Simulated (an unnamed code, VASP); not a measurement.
# Cross-check of ZrSe2 between VASP and the unnamed code

Wanted: the spread between two codes on one cell, functional and k mesh. The cell is taken from a series of runs on this material, whose earlier steps may have relaxed, scaled, displaced or heated it; both programs get it as it stands.

Program: the unnamed code. Level of theory: plane waves, with VASP 6.6.1 beside it; LDA. Results are calculated unless marked as measured.

## 1. Set-up

The cell holds 3 atoms: 1 Zr and 2 Se. Its edges and angles: a = 3.541 Å, b = 3.595 Å, c = 30.460 Å, α = 90.0°, β = 90.0°, γ = 119.5°. Vacuum lies along c.

Structure file:

```xyz
3
Lattice="3.5408 0.0000 0.0000 -1.7704 3.1290 0.0000 0.0000 0.0000 30.4600" Properties=species:S:1:pos:R:3
Zr    0.0000    2.0963   10.0000
Se    1.7704    1.0379   11.6830
Se    1.7704    1.0379    8.3170
```

## 2. VASP: zone-centre phonons, LDA

Second derivatives magnify differences that forces hide, and they need a tight electronic threshold.

Lines of VASP's logs that name or quote its potential files are left out.

File INCAR:

```
SYSTEM = ZrSe2
PREC = Accurate
ENCUT = 500
EDIFF = 1E-08
NELM = 120
ISMEAR = 0
SIGMA = 0.01
LREAL = .FALSE.
ALGO = Normal
GGA = CA
NBANDS = 18
LASPH = .TRUE.
LORBIT = 11
LWAVE = .FALSE.
LCHARG = .FALSE.
ISIF = 2
LDIPOL = .TRUE.
IDIPOL = 3
DIPOL = 0.5 0.5 0.328
LVHAR = .TRUE.
IBRION = 8
GGA_COMPAT = .FALSE.
EFERMI = MIDGAP
NELMDL = -8
KPAR = 2
```

File POSCAR:

```
ZrSe2
1.0
    3.5408176983      0.0000000000      0.0000000000
   -1.7704088492      3.1290184457      0.0000000000
    0.0000000000      0.0000000000     30.4600000000
Zr Se
1 2
Direct
    0.3349755984      0.6699511968      0.3282994091
    0.6658455341      0.3316910683      0.3835506500
    0.6658455341      0.3316910683      0.2730481682
```

File KPOINTS:

```
Automatic mesh
0
Gamma
9 9 1
0 0 0
```

Potentials, in the order of the species: Zr_sv and Se (LDA family, release 64).

On the command line:

```console
> mpirun -np 2 vasp_std
```

Numbers of over 12 decimals in the logs are rounded to 6 here.

The program printed:

```text
[banner, memory and clock lines left out]
running    2 mpi-ranks, on    1 nodes
 distrk:  each k-point on    1 cores,    2 groups
 distr:  one band on    1 cores,    1 groups

 POSCAR found type information on POSCAR ZrSe
 POSCAR found :  2 types and       3 ions
 LDA part: xc-table for (Slater(with rela. corr.)+CA(PZ))
 , standard interpolation
 POSCAR, INCAR and KPOINTS ok, starting setup
 FFT: planning ... GRIDC
 FFT: planning ... GRID_SOFT
 FFT: planning ... GRID
 WAVECAR not read
 entering main loop
       N       E                     dE             d eps       ncg     rms          rms(c)
DAV:   1     0.172613858385E+03    0.17261E+03   -0.97599E+03  1124   0.938E+02
DAV:   2    -0.121434591051E+01   -0.17383E+03   -0.16947E+03  1248   0.215E+02
DAV:   3    -0.214965802277E+02   -0.20282E+02   -0.20222E+02  1590   0.690E+01
DAV:   4    -0.224890617126E+02   -0.99248E+00   -0.99087E+00  1392   0.118E+01
DAV:   5    -0.225131918876E+02   -0.24130E-01   -0.24100E-01  1404   0.192E+00
DAV:   6    -0.225135421435E+02   -0.35026E-03   -0.35014E-03  1292   0.239E-01
DAV:   7    -0.225135488391E+02   -0.66957E-05   -0.66954E-05  1360   0.319E-02
DAV:   8    -0.225135490885E+02   -0.24940E-06   -0.24925E-06  1318   0.490E-03    0.147E+01
DAV:   9    -0.211781421067E+02    0.13354E+01   -0.52870E+00  1062   0.124E+01    0.626E+00
DAV:  10    -0.210654518258E+02    0.11269E+00   -0.84748E-01  1088   0.477E+00    0.245E+00
DAV:  11    -0.210417256312E+02    0.23726E-01   -0.15510E-01  1122   0.207E+00    0.461E-01
DAV:  12    -0.210397780608E+02    0.19476E-02   -0.11315E-02  1304   0.719E-01    0.204E-01
DAV:  13    -0.210394339845E+02    0.34408E-03   -0.25787E-03  1152   0.340E-01    0.706E-02
DAV:  14    -0.210395029893E+02   -0.69005E-04   -0.29419E-04  1072   0.117E-01    0.431E-02
[...]
DAV:  22    -0.210405132140E+02   -0.45339E-05   -0.10894E-07  1122   0.144E-03    0.539E-04
DAV:  23    -0.210405199469E+02   -0.67329E-05   -0.26615E-07   982   0.129E-03    0.368E-04
DAV:  24    -0.210405226143E+02   -0.26674E-05   -0.79455E-08  1086   0.924E-04    0.412E-04
DAV:  25    -0.210405238864E+02   -0.12721E-05   -0.30307E-08  1014   0.561E-04    0.169E-04
DAV:  26    -0.210405243129E+02   -0.42650E-06   -0.15698E-09   952   0.230E-04    0.583E-05
DAV:  27    -0.210405245271E+02   -0.21426E-06   -0.39767E-10   932   0.116E-04    0.356E-05
DAV:  28    -0.210405245812E+02   -0.54068E-07    0.78801E-10   822   0.761E-05    0.182E-05
DAV:  29    -0.210405245900E+02   -0.87728E-08    0.10468E-09   576   0.282E-05
   1 F= -.21040525E+02 E0= -.21040525E+02  d E =0.000000E+00
 Linear response reoptimize wavefunctions to high precision
DAV:   1    -0.210405245952E+02   -0.52519E-08    0.10174E-09   712   0.188E-05
DAV:   2    -0.210405245952E+02    0.32742E-10    0.10594E-09   576   0.608E-06
DAV:   3    -0.210405245952E+02   -0.34561E-10    0.10602E-09   542   0.295E-06
 Linear response DOF=           6
 Linear response progress:
  Degree of freedom:   1/  6
       N       E                     dE             d eps       ncg     rms          rms(c)
RMM:   1    -0.688587470319E+00   -0.68859E+00    0.28901E+00  1665   0.137E+01
RMM:   2    -0.637655079577E+00    0.50932E-01   -0.18242E-01  2338   0.258E+00    0.212E-01
RMM:   3    -0.639674993156E+00   -0.20199E-02   -0.36489E-02  2642   0.749E-01    0.876E-02
RMM:   4    -0.641912003109E+00   -0.22370E-02   -0.70473E-03  3354   0.262E-01    0.511E-02
RMM:   5    -0.642219563790E+00   -0.30756E-03   -0.63069E-04  3303   0.891E-02    0.148E-02
RMM:   6    -0.642174069960E+00    0.45494E-04   -0.88895E-05  3417   0.383E-02    0.183E-03
RMM:   7    -0.642150404419E+00    0.23666E-04   -0.24726E-05  3431   0.183E-02    0.150E-03
RMM:   8    -0.642149429700E+00    0.97472E-06   -0.94559E-06  3594   0.102E-02    0.596E-04
RMM:   9    -0.642155075851E+00   -0.56462E-05   -0.32278E-06  3500   0.636E-03    0.185E-04
RMM:  10    -0.642155707780E+00   -0.63193E-06   -0.40022E-06  3737   0.421E-03    0.136E-04
RMM:  11    -0.642156246594E+00   -0.53881E-06   -0.19267E-06  3730   0.306E-03    0.810E-05
RMM:  12    -0.642156526531E+00   -0.27994E-06   -0.21269E-06  3787   0.232E-03    0.943E-05
RMM:  13    -0.642155152709E+00    0.13738E-05   -0.10501E-06  3357   0.189E-03    0.120E-04
[...]
RMM:  20    -0.644512026328E+00    0.62645E-07   -0.64728E-07  2129   0.513E-04    0.111E-04
 first order change of Fermi-energy  -0.10833E+01
 force on displaced ion       1 direction 2 :   0.000  -8.286  -0.000
 Linear response progress:
  Degree of freedom:   3/  6
       N       E                     dE             d eps       ncg     rms          rms(c)
RMM:   1    -0.836483258453E+00   -0.83648E+00    0.37304E+00  1058   0.151E+01
RMM:   2    -0.815887173235E+00    0.20596E-01   -0.22324E-01  1475   0.240E+00    0.505E-01
RMM:   3    -0.796396899519E+00    0.19490E-01   -0.10015E-01  1593   0.107E+00    0.407E-01
RMM:   4    -0.786564838356E+00    0.98321E-02   -0.90012E-03  1564   0.411E-01    0.117E-01
RMM:   5    -0.787215339362E+00   -0.65050E-03   -0.24206E-03  1811   0.194E-01    0.593E-02
RMM:   6    -0.787764382389E+00   -0.54904E-03   -0.65040E-04  1894   0.898E-02    0.316E-02
RMM:   7    -0.788048260012E+00   -0.28388E-03   -0.18512E-04  1895   0.466E-02    0.576E-03
[...]
RMM:  33    -0.788435023964E+00   -0.27402E-08   -0.79764E-07   962   0.139E-04    0.274E-05
RMM:  34    -0.788435021803E+00    0.21615E-08   -0.72810E-07   922   0.125E-04    0.313E-05
RMM:  35    -0.788435023060E+00   -0.12575E-08   -0.65976E-07   861   0.113E-04    0.350E-05
RMM:  36    -0.788435021431E+00    0.16291E-08   -0.60034E-07   881   0.102E-04    0.381E-05
RMM:  37    -0.788435021719E+00   -0.28800E-09   -0.54589E-07   813   0.914E-05    0.411E-05
RMM:  38    -0.788435020808E+00    0.91120E-09   -0.49661E-07   830   0.823E-05    0.437E-05
RMM:  39    -0.788435020908E+00   -0.99774E-10   -0.44350E-07   772   0.741E-05    0.461E-05
RMM:  40    -0.788435019106E+00    0.18020E-08   -0.40829E-07   821   0.668E-05    0.482E-05
 first order change of Fermi-energy   0.37111E+00
 force on displaced ion       1 direction 3 :  -0.000   0.004 -41.472
 Linear response progress:
  Degree of freedom:   4/  6
       N       E                     dE             d eps       ncg     rms          rms(c)
RMM:   1    -0.834159005665E-01   -0.83416E-01   -0.21861E-02  3732   0.130E+00
RMM:   2    -0.773622212325E-01    0.60537E-02   -0.71705E-03  2850   0.390E-01    0.945E-02
RMM:   3    -0.776735911991E-01   -0.31137E-03   -0.78508E-04  3102   0.128E-01    0.525E-02
RMM:   4    -0.780728058569E-01   -0.39921E-03   -0.27635E-04  3070   0.760E-02    0.965E-03
RMM:   5    -0.780742593767E-01   -0.14535E-05   -0.80595E-05  3483   0.312E-02    0.519E-03
RMM:   6    -0.780774338366E-01   -0.31745E-05   -0.16041E-05  3568   0.129E-02    0.270E-03
RMM:   7    -0.780832793584E-01   -0.58455E-05   -0.76654E-07  3589   0.586E-03    0.172E-03
RMM:   8    -0.780853098060E-01   -0.20304E-05   -0.34948E-06  3602   0.293E-03    0.373E-04
RMM:   9    -0.780858157807E-01   -0.50597E-06    0.75700E-06  3713   0.139E-03    0.310E-04
RMM:  10    -0.780859910621E-01   -0.17528E-06   -0.15127E-06  3743   0.702E-04    0.975E-05
RMM:  11    -0.780860275032E-01   -0.36441E-07    0.27300E-06  3809   0.360E-04    0.630E-05
RMM:  12    -0.780859944914E-01    0.33012E-07   -0.37319E-07  3817   0.185E-04    0.262E-05
RMM:  13    -0.780859825480E-01    0.11943E-07    0.72825E-07  3745   0.995E-05    0.275E-06
RMM:  14    -0.780859716699E-01    0.10878E-07   -0.12984E-07  3821   0.530E-05    0.618E-06
RMM:  15    -0.780859833758E-01   -0.11706E-07    0.16846E-07  3700   0.292E-05    0.250E-06
RMM:  16    -0.780859858915E-01   -0.25157E-08   -0.19060E-08  3772   0.157E-05    0.340E-06
 first order change of Fermi-energy  -0.29116E-03
 force on displaced ion       2 direction 1 :  -2.447   0.031  -0.004
 Linear response progress:
  Degree of freedom:   5/  6
       N       E                     dE             d eps       ncg     rms          rms(c)
RMM:   1    -0.841737375953E-01   -0.84174E-01   -0.21870E-02  2290   0.130E+00
RMM:   2    -0.779007103134E-01    0.62730E-02   -0.71606E-03  1749   0.387E-01    0.951E-02
RMM:   3    -0.781950166472E-01   -0.29431E-03   -0.85417E-04  1917   0.133E-01    0.528E-02
RMM:   4    -0.785870926836E-01   -0.39208E-03   -0.27667E-04  1854   0.761E-02    0.983E-03
RMM:   5    -0.785897680545E-01   -0.26754E-05   -0.82143E-05  2124   0.315E-02    0.546E-03
RMM:   6    -0.785913969007E-01   -0.16288E-05   -0.14439E-05  2169   0.132E-02    0.262E-03
RMM:   7    -0.785967981376E-01   -0.54012E-05   -0.22028E-06  2189   0.589E-03    0.161E-03
RMM:   8    -0.785989142011E-01   -0.21161E-05    0.33597E-07  2186   0.286E-03    0.492E-04
RMM:   9    -0.785993260585E-01   -0.41186E-06    0.42841E-06  2260   0.136E-03    0.291E-04
RMM:  10    -0.785994603675E-01   -0.13431E-06   -0.24062E-07  2244   0.696E-04    0.534E-05
RMM:  11    -0.785995230221E-01   -0.62655E-07    0.20975E-06  2319   0.350E-04    0.395E-05
RMM:  12    -0.785995547138E-01   -0.31692E-07   -0.37357E-07  2296   0.182E-04    0.163E-05
RMM:  13    -0.785995199619E-01    0.34752E-07    0.67448E-07  2330   0.954E-05    0.563E-06
RMM:  14    -0.785995067844E-01    0.13177E-07   -0.21846E-07  2341   0.506E-05    0.589E-06
RMM:  15    -0.785995246935E-01   -0.17909E-07    0.15876E-07  2168   0.295E-05    0.720E-06
RMM:  16    -0.785995178400E-01    0.68535E-08   -0.27812E-08  2229   0.167E-05    0.134E-06
 first order change of Fermi-energy   0.54180E+00
 force on displaced ion       2 direction 2 :   0.000  -2.883   0.062
 Linear response progress:
  Degree of freedom:   6/  6
       N       E                     dE             d eps       ncg     rms          rms(c)
RMM:   1    -0.154530052651E+00   -0.15453E+00   -0.13665E-01  2325   0.171E+00
RMM:   2    -0.118174725252E+00    0.36355E-01   -0.20420E-02  1753   0.630E-01    0.252E-01
RMM:   3    -0.115444712228E+00    0.27300E-02   -0.10047E-02  1655   0.323E-01    0.191E-01
[... 3 lines left out ...]
RMM:   7    -0.114402085647E+00   -0.54298E-04   -0.19266E-05  2083   0.148E-02    0.460E-03
RMM:   8    -0.114460359422E+00   -0.58274E-04   -0.67615E-06  1951   0.924E-03    0.172E-03
RMM:   9    -0.114486068565E+00   -0.25709E-04   -0.20760E-06  2131   0.438E-03    0.106E-03
RMM:  10    -0.114533694916E+00   -0.47626E-04   -0.40418E-06  1971   0.386E-03    0.609E-04
RMM:  11    -0.114551617210E+00   -0.17922E-04   -0.29882E-06  2090   0.225E-03    0.300E-04
RMM:  12    -0.114557566284E+00   -0.59491E-05   -0.90604E-07  2042   0.146E-03    0.277E-04
RMM:  13    -0.114558535932E+00   -0.96965E-06   -0.88165E-07  2031   0.880E-04    0.156E-04
RMM:  14    -0.114558413581E+00    0.12235E-06   -0.28200E-07  2122   0.557E-04    0.811E-05
RMM:  15    -0.114557379001E+00    0.10346E-05   -0.74001E-07  2099   0.331E-04    0.452E-05
RMM:  16    -0.114556208947E+00    0.11701E-05   -0.14846E-07  2170   0.173E-04    0.189E-05
RMM:  17    -0.114555448334E+00    0.76061E-06   -0.29791E-07  2045   0.129E-04    0.195E-05
RMM:  18    -0.114555051150E+00    0.39718E-06    0.14848E-07  2175   0.670E-05    0.933E-06
RMM:  19    -0.114554840910E+00    0.21024E-06    0.61952E-08  2032   0.425E-05    0.340E-06
RMM:  20    -0.114554813905E+00    0.27004E-07    0.64699E-08  2087   0.221E-05    0.207E-06
RMM:  21    -0.114554810439E+00    0.34667E-08   -0.31054E-08  2065   0.118E-05    0.150E-06
 first order change of Fermi-energy   0.11735E+00
 force on displaced ion       2 direction 3 :  -0.000   0.119  -4.158
 Linear response finished
```

From OUTCAR (step 2):

```text
ion  position               nearest neighbor table
   1  0.335  0.670  0.328-   2 2.66   3 2.66   2 2.66   3 2.66   2 2.67   3 2.67
   2  0.666  0.332  0.384-   1 2.66   1 2.66   1 2.67
   3  0.666  0.332  0.273-   1 2.66   1 2.66   1 2.67

  LATTYP: Found a base centered orthorhombic cell.
 ALAT       =     3.5408176983
 B/A-ratio  =     1.7673987832
 C/A-ratio  =     8.6025326903

 Subroutine GETGRP returns: Found  4 space group operations
 (whereof  2 operations were pure point group operations)

The static configuration has the point symmetry C_1h.
 The point group associated with its full space group is C_2v.

 Found     25 irreducible k-points:

   k-points           NKPTS =     25   k-points in BZ     NKDIM =     25   number of bands    NBANDS=     18

   dimension x,y,z NGX =    28 NGY =   28 NGZ =  224
   dimension x,y,z NGXF=    56 NGYF=   56 NGZF=  448

   ENCUT  =  500.0 eV  36.75 Ry    6.06 a.u.   6.46  6.55 55.54*2*pi/ulx,y,z

   NELECT =      24.0000    total number of electrons

 k-points in reciprocal lattice and weights: Automatic mesh
   0.00000000  0.00000000  0.00000000       0.012
   0.11111111  0.00000000  0.00000000       0.049
   0.22222222  0.00000000  0.00000000       0.049
   0.33333333  0.00000000  0.00000000       0.049
   0.44444444  0.00000000  0.00000000       0.049
   0.00000000  0.11111111  0.00000000       0.025
   0.11111111  0.11111111  0.00000000       0.049
   0.22222222  0.11111111  0.00000000       0.049
   0.33333333  0.11111111  0.00000000       0.049
[...]
0.00000000  0.44444444  0.00000000       0.025
   0.11111111  0.44444444  0.00000000       0.025

 dipolmoment           0.000000      0.000000      0.000000 electrons x Angstroem

 average (electrostatic) potential at core
       1 -87.1963       2 -67.2391       3 -67.2391

  Total        1.2284061      0.5128704      0.1422262     -0.0000000      0.0000000      0.0000000
  in kB        5.8319121      2.4348747      0.6752249     -0.0000000      0.0000000      0.0000000
  external PRESSURE =       2.9806706 kB  Pullay stress =       0.0000000 kB

  energy-cutoff  :      500.00
  volume of cell :      337.47
      direct lattice vectors                 reciprocal lattice vectors
     3.540817698  0.000000000  0.000000000     0.282420640  0.159794520  0.000000000
    -1.770408849  3.129018446  0.000000000     0.000000000  0.319589040  0.000000000
     0.000000000  0.000000000 30.460000000     0.000000000  0.000000000  0.032829941

 POSITION                                       TOTAL-FORCE (eV/Angst)
 -----------------------------------------------------------------------------------
     -0.00000      2.09629     10.00000        -0.000000      0.001093      0.000000
      1.77041      1.03787     11.68295         0.000000     -0.000546      0.045186
      1.77041      1.03787      8.31705         0.000000     -0.000546     -0.045186
 -----------------------------------------------------------------------------------
    total drift:                                0.000000      0.000003      0.000014

 Eigenvectors and eigenvalues of the dynamical matrix
 ----------------------------------------------------

   1 f  =   10.865255 THz    68.268413 2PiTHz  362.425906 cm-1    44.935065 meV
             X         Y         Z           dx          dy          dz
     -0.000000  2.096290 10.000000     0.000000   -0.000000    0.975327
      1.770409  1.037867 11.682953    -0.000000    0.002391   -0.156086
      1.770409  1.037867  8.317047     0.000000   -0.002391   -0.156086

   2 f  =    6.580437 THz    41.346104 2PiTHz  219.499744 cm-1    27.214488 meV
             X         Y         Z           dx          dy          dz
     -0.000000  2.096290 10.000000    -0.000000    0.041901    0.000000
      1.770409  1.037867 11.682953     0.000000   -0.022176    0.706138
      1.770409  1.037867  8.317047     0.000000   -0.022176   -0.706138

   3 f  =    5.914687 THz    37.163074 2PiTHz  197.292721 cm-1    24.461169 meV
             X         Y         Z           dx          dy          dz
     -0.000000  2.096290 10.000000    -0.000000    0.795246    0.000000
      1.770409  1.037867 11.682953     0.000000   -0.427109   -0.037008
      1.770409  1.037867  8.317047     0.000000   -0.427109    0.037008

   4 f  =    5.552919 THz    34.890017 2PiTHz  185.225431 cm-1    22.965016 meV
             X         Y         Z           dx          dy          dz
     -0.000000  2.096290 10.000000    -0.796202   -0.000000    0.000000
      1.770409  1.037867 11.682953     0.427822    0.000000    0.000000
      1.770409  1.037867  8.317047     0.427822    0.000000   -0.000000

   5 f  =    2.244995 THz    14.105718 2PiTHz   74.884967 cm-1     9.284548 meV
             X         Y         Z           dx          dy          dz
     -0.000000  2.096290 10.000000     0.000000   -0.000000    0.005011
      1.770409  1.037867 11.682953     0.000000   -0.707081    0.004827
      1.770409  1.037867  8.317047    -0.000000    0.707081    0.004827

   6 f  =    1.965519 THz    12.349722 2PiTHz   65.562667 cm-1     8.128731 meV
             X         Y         Z           dx          dy          dz
     -0.000000  2.096290 10.000000    -0.000000    0.000000    0.000000
      1.770409  1.037867 11.682953    -0.707107   -0.000000    0.000000
      1.770409  1.037867  8.317047     0.707107    0.000000    0.000000

   7 f/i=    0.000499 THz     0.003134 2PiTHz    0.016639 cm-1     0.002063 meV
             X         Y         Z           dx          dy          dz
     -0.000000  2.096290 10.000000     0.605032    0.000000   -0.000000
      1.770409  1.037867 11.682953     0.562999    0.000000   -0.000000
      1.770409  1.037867  8.317047     0.562999    0.000000    0.000000

   8 f/i=    0.003148 THz     0.019782 2PiTHz    0.105017 cm-1     0.013020 meV
             X         Y         Z           dx          dy          dz
     -0.000000  2.096290 10.000000    -0.000000    0.604837   -0.000000
      1.770409  1.037867 11.682953    -0.000000    0.563104   -0.000261
      1.770409  1.037867  8.317047    -0.000000    0.563104    0.000261

   9 f/i=    4.948078 THz    31.089688 2PiTHz  165.050101 cm-1    20.463595 meV
             X         Y         Z           dx          dy          dz
     -0.000000  2.096290 10.000000     0.000000    0.000000    0.220708
      1.770409  1.037867 11.682953    -0.000000    0.005490    0.689648
      1.770409  1.037867  8.317047     0.000000   -0.005490    0.689648

 ELASTIC MODULI CONTR FROM IONIC RELAXATION (kBar)
 Direction    XX          YY          ZZ          XY          YZ          ZX
 --------------------------------------------------------------------------------
 XX         -63.6438    -15.7945   -117.6817      0.0000     -0.0000      0.0000
 YY         -15.7945    -56.8362   -120.6103      0.0000      0.0000      0.0000
 ZZ        -117.6817   -120.6103   -375.4903      0.0000      0.0000      0.0000
 XY           0.0000      0.0000      0.0000    -32.6240     -0.0000     -0.0000
 YZ          -0.0000      0.0000      0.0000     -0.0000    -46.6557      0.0000
 ZX           0.0000      0.0000      0.0000     -0.0000      0.0000    -24.6463
 --------------------------------------------------------------------------------

 vacuum level on the upper side and lower side of the slab         2.282         2.282
```

The gap is read on the k-mesh alone, so it is an upper bound where the band edges lie off the mesh.

## Going back: the dipole correction in a response run

The input of VASP's phonon run in step 2 combines linear response (IBRION = 8) with the dipole correction (LDIPOL). VASP doesn't warn of that, but in this version the combination can spoil the modes that move atoms along the normal. The modes show it: a free slab can be moved in any direction at no cost, so three of them must be zero, yet only two lie within 10 cm⁻¹ of zero.

The rerun leaves the dipole correction out. Changes to INCAR:

```diff
-LDIPOL = .TRUE.
-IDIPOL = 3
-DIPOL = 0.5 0.5 0.328
-LVHAR = .TRUE.
-KPAR = 2
+KPAR = 8
```

KPAR shares the k points among the ranks. The runs side by side:

| run | LDIPOL |
| --- | --- |
| first run | on |
| rerun | off |
| finite displacements | on |

The modes in cm⁻¹, with imaginary ones negative and each column sorted, so that a row need not be the same vibration throughout:

| no. | first run | rerun | finite displacements |
| --- | --- | --- | --- |
| 1 | -165.1 | -0.1 | 0.0 |
| 2 | -0.1 | 0.0 | 0.0 |
| 3 | 0.0 | 0.0 | 0.0 |
| 4 | 65.6 | 65.6 | 65.7 |
| 5 | 74.9 | 74.9 | 74.8 |
| 6 | 185.2 | 185.3 | 185.3 |
| 7 | 197.3 | 197.1 | 197.1 |
| 8 | 219.5 | 219.4 | 219.4 |
| 9 | 362.4 | 265.5 | 266.1 |

Finite displacements (IBRION = 6) are an independent check, and do work with the dipole correction. Row by row, the rerun and that check differ by at most 0.6 cm⁻¹. The first run was on 2 MPI ranks of Intel Xeon Platinum 8375C at 2.90GHz (Ice Lake), shared host. The new runs used another build of VASP 6.6.1, on 8 MPI ranks of AMD EPYC (Zen 4) in a virtual machine, shared host.

Row by row, the first run and the rerun differ most at no. 1 (-165.1 against -0.1 cm⁻¹) and no. 9 (362.4 against 265.5 cm⁻¹). These values supersede the first ones. Other numbers and conclusions above still rest on the first settings, and may be off too.

[end of part 1 of 2]

[Lines on the potential files, build, host, timing and source positions are cut from VASP's logs without a mark.]

[Logs are printed without paths, hosts, clocks, repeated set-up lines and the standing remarks that a program may print on its own settings, such as how far it seeks lower states.]

[Hosts, paths, dates, database ids (printed as entryN), source tags and the programs' standing remarks are cut or masked in the printed files.]

[VASP runs that did not converge can be left out without a line of their own.]
